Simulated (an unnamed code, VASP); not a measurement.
# One calculation of Os4C, two programs

The input INCAR:

```
  PREC = Accurate
  ENCUT = 600
  EDIFF = 1E-6
  ISMEAR = 0
  SIGMA = 0.1
  LREAL = False
  LASPH = True
  NELM = 100
  ALGO = Normal
  ISIF = 3
  LWAVE = False
  LCHARG = False
  GGA = PE
  IBRION = 2
  NSW = 100
  EDIFFG = -0.01
```

Contents of KPOINTS:

```
Automatic mesh
0
Gamma
  10 10 10
```

Contents of POSCAR:

```
Os4C
1.0
   -2.6019886126      2.6019886126      2.6019886126
    2.6019886126     -2.6019886126      2.6019886126
    2.6019886126      2.6019886126     -2.6019886126
Os C
4 1
Direct
    0.5000000000      0.5000000000      0.5000000000
    0.0000000000      0.0000000000      0.5000000000
    0.0000000000      0.5000000000      0.0000000000
    0.5000000000      0.0000000000      0.0000000000
    0.0000000000      0.0000000000      0.0000000000
```

Input for the unnamed code:

```yaml
crystal:
  lattice:
    - [-2.6019886126, 2.6019886126, 2.6019886126]
    - [2.6019886126, -2.6019886126, 2.6019886126]
    - [2.6019886126, 2.6019886126, -2.6019886126]
  atoms:
    - { symbol: Os, position: [0.5, 0.5, 0.5] }
    - { symbol: Os, position: [0.0, 0.0, 0.5] }
    - { symbol: Os, position: [0.0, 0.5, 0.0] }
    - { symbol: Os, position: [0.5, 0.0, 0.0] }
    - { symbol: C, position: [0.0, 0.0, 0.0] }
basis:
  ecutwfc: 420
kpoints:
  mp_grid: { grid: [10, 10, 10] }
hamiltonian:
  xc: pbe
scf:
  occupations: { method: gaussian, width: 0.1 }
output:
  forces: true
  stress: true
  eigenvalues: true
relax:
  adjacent_minimum: "off"
  f_tol: 0.01
  max_steps: 80
  cell: { stress_tol: 0.05 }
```

Alike in both runs: task relaxation of cell and atoms; functional PBE; k mesh 10 × 10 × 10; occupations gaussian, width 0.1 eV; no spin polarisation.

|  | VASP | unnamed code |
| --- | --- | --- |
| version | VASP 6.6.1 | unnamed code |
| potentials or method | VASP PAW PBE potentials, release 64 (Os, C) | scalar-relativistic, plane waves, PAW |
| plane-wave cutoff (eV) | 600 | 420 |
| valence electrons in the cell | 36 | 68 |

|  | VASP | unnamed code | unnamed code less VASP |
| --- | --- | --- | --- |
| gap on the k mesh at the Fermi level, each at its own relaxed structure (eV) | none | none | - |
| relaxed volume (Å³/atom) | 14.13 | 14.11 | -0.023 |
| relaxed length of the cell vector where the two differ most in proportion (Å) | 4.511 | 4.508 | -0.0025 |

A gap of «none» marks a metal or a gap that the smearing closes. VASP's potentials hold 36 valence electrons a cell and the unnamed code's 68, so a difference there can come from the potentials and not from the codes.

Spin-orbit coupling is off throughout. Noted on VASP's run: too few bands were computed for a metal, which may touch its energy and stress.

Run times:

|  | unnamed code | VASP |
| --- | --- | --- |
| wall time | 17 s | not given |
| run on | 1 thread | 1 core |
| processor | Intel Xeon Platinum 8488C (Sapphire Rapids) | Intel Xeon Platinum 8259CL (Skylake/Cascade Lake) |
| launch command | `dft run input.yaml --threads 1 --pin off --max-ram 2560MiB --backend cpu --events-out ev --progress --plain --runs-dir out` | `mpirun -np 1 vasp_std > vasp.out` |

Each run was timed once on a shared host, so it is rough. The unnamed code's time covers its whole relaxation, of 4 steps. The unnamed code was a development build.

A second look at the settings:

There is a warning in the output of the VASP run above:

```
Your highest band is occupied at some k-points! Unless you are
performing a calculation for an insulator or semiconductor, without
unoccupied bands, you have included TOO FEW BANDS!! Please increase
the parameter NBANDS in file INCAR to ensure that the highest band
is unoccupied at all k-points. It is always recommended to include
a few unoccupied bands to accelerate the convergence of
molecular-dynamics runs (even for insulators or semiconductors),
since the presence of unoccupied bands improves wavefunction
prediction and helps to suppress 'band-crossings'.
```

With 22 bands the highest one wasn't always empty. A run without an empty band can't tell whether further states should be occupied, and if they should, its results are off.

So the calculation was run again with this line in the INCAR, and nothing else changed:

```
NBANDS = 31
```

The warning no longer appears.

|  | first run | second run |
| --- | --- | --- |
| relaxed volume per atom (Å³) | 14.13 | 14.13 |
| relaxed length of the first cell vector (Å) | 4.511 | 4.511 |

Here the values hardly move, which could only be known by checking.

Both runs used VASP 6.6.1, the later one in a build with local bug fixes.
